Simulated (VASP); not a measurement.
Consider MgAl2C2 (P-3m1), space group P-3m1.

Symmetry: P-3m1, No. 164, trigonal system. The conventional cell has a = 3.377 Å, b = 3.377 Å, c = 5.769 Å, α = 90.00°, β = 90.00°, γ = 120.00°. Mg has 6 C at 2.49 Å nearest. Nearest to Al lie 4 C at 2.00 to 2.19 Å. Nearest to C lie 4 Al at 2.00 to 2.19 Å and 3 Mg at 2.49 Å. Farther neighbours are not listed.

```xyz
5
Lattice="3.3765 0.0000 0.0000 -1.6883 2.9241 0.0000 0.0000 0.0000 5.7693" Properties=species:S:1:pos:R:3 pbc="T T T"
Mg    0.0000    0.0000    0.0000
Al    1.6883    0.9747    2.0208
Al    0.0000    1.9494    3.7485
C     0.0000    1.9494    1.5553
C     1.6883    0.9747    4.2140
```

Computed with VASP 6.6.1: PBEsol; plane waves and PAW (Mg, Al, C). Settings: PAW datasets (Mg, Al, C), PAW release PBE 64, 8×8×4 k-mesh, ENCUT 400 eV, ISMEAR 0, SIGMA 0.05 eV.

Question: What does the calculation give for the Born effective charge?

Neutrality makes the Born charges add up to zero. The most electronegative element, C, alone carries negative charge. Symmetry leaves 3 kinds of site among the 5 atoms, and equivalent atoms share their principal values. Mean Born effective charge: Mg1 2.28, Al2 2.16, C4 -3.30 e.

Born effective charge (e), principal values of the symmetric part by kind of site:

| atom | atoms with these values | low | middle | high | mean |
| --- | --- | --- | --- | --- | --- |
| Mg1 | 1 | 2.02 | 2.02 | 2.79 | 2.28 |
| Al2 | 2 | 1.96 | 2.26 | 2.26 | 2.16 |
| C4 | 2 | -3.36 | -3.27 | -3.27 | -3.30 |

In full for Mg1:

```
2.02 0.00 0.00
0.00 2.02 0.00
0.00 0.00 2.79
```

Wall times in the study that this comes from, which may hold more runs than are used here (VASP), all on 1 × NVIDIA H100 80GB HBM3 with 1 MPI rank × 8 threads of AMD EPYC 7R13 (Zen 3), shared host:

| run | level | formula | atoms | charge | k-mesh | cutoff | wall time |
| --- | --- | --- | --- | --- | --- | --- | --- |
| cell relaxation | PBEsol | MgAl2C2 | 5 | 0 | 6×6×3 | 520 eV | 21 s |
| DFPT phonons and dielectric response | PBEsol | MgAl2C2 | 5 | 0 | 8×8×4 | 400 eV | 4.9 min |
| SCF | PBEsol | MgAl2C2 | 90 | 0 | 2×2×1 | 400 eV | 29 s |
| cell relaxation | PBEsol | C | 2 | 0 | 13×13×13 | 400 eV | 33 s |
| relaxation of atoms | PBEsol, spin-polarised | Mg18Al36C37 | 91 | +1 | 2×2×1 | 400 eV | 4.4 min |

Unfinished runs aren't counted, among them the first leg of a relaxation that had to be continued: 21 min for Mg18Al36C37.

[Lines on the potential files, build, host, timing and source positions are cut from VASP's logs without a mark.]

[Logs are printed without paths, hosts, clocks, repeated set-up lines and the standing remarks that a program may print on its own settings, such as how far it seeks lower states.]

[Hosts, paths, dates, database ids (printed as entryN), source tags and the programs' standing remarks are cut or masked in the printed files.]

[Runs that stopped without an error message from VASP are left out.]

[In band tables of VASP the shares of atoms and orbitals are scaled to a sum of 1 inside the atoms' spheres.]
